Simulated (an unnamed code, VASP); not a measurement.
## Two plane-wave programs on Pt

```
Pt
1.0
     2.89377    0.00000    0.00000
    -1.44689    2.50608    0.00000
     0.00000    0.00000    9.33299
Pt
4
Direct
  0.00000 0.00000 0.00000
  0.00000 0.00000 0.50000
  0.33333 0.66667 0.75000
  0.66667 0.33333 0.25000
```

Alike in both runs: task relaxation of cell and atoms; functional r2SCAN; k mesh 6 × 6 × 2; occupations gaussian, width 0.1 eV; no spin polarisation.

```csv
,VASP,unnamed code
version,VASP 6.6.1,unnamed code
potentials or method,"VASP PAW PBE potentials, release 64 (Pt), cutoff 600 eV","scalar-relativistic, plane waves, PAW"
valence electrons in the cell,40,72
```

VASP gave:

- gap on the k mesh at the Fermi level, each at its own relaxed structure (eV): none
- relaxed volume (Å³/atom): 15.35
- relaxed cell length with the largest relative difference (Å): 2.755

Question: Estimate the unnamed code's values.

Answer: gap on the k mesh at the Fermi level, each at its own relaxed structure (eV): none; relaxed volume (Å³/atom): 15.31; relaxed cell length with the largest relative difference (Å): 2.753.

VASP's potentials were made for PBE, not for r2SCAN. A gap of «none» marks a metal or a gap that the smearing closes. VASP's potentials hold 40 valence electrons a cell and the unnamed code's 72, so a difference there can come from the potentials and not from the codes.

The k mesh is coarse, so the values compare programs but aren't converged. Neither program's run includes spin-orbit coupling. Noted on VASP's run: too few bands were computed for a metal, which may touch its energy and stress.

Follow-up:

There is a warning in the output of the VASP run above:

```
Your highest band is occupied at some k-points! Unless you are
performing a calculation for an insulator or semiconductor, without
unoccupied bands, you have included TOO FEW BANDS!! Please increase
the parameter NBANDS in file INCAR to ensure that the highest band
is unoccupied at all k-points. It is always recommended to include
a few unoccupied bands to accelerate the convergence of
molecular-dynamics runs (even for insulators or semiconductors),
since the presence of unoccupied bands improves wavefunction
prediction and helps to suppress 'band-crossings'.
```

With 24 bands the highest one wasn't always empty. A run without an empty band can't tell whether further states should be occupied, and if they should, its results are off.

So the calculation was run again with this line in the INCAR, all else as before:

```
NBANDS = 34
```

The warning no longer appears.

|  | first run | second run |
| --- | --- | --- |
| relaxed volume per atom (Å³) | 15.35 | 15.35 |
| relaxed length of the first cell vector (Å) | 2.755 | 2.756 |

Here the values hardly move, which could only be known by checking.

Both runs used VASP 6.6.1, the later one in a build with local bug fixes.
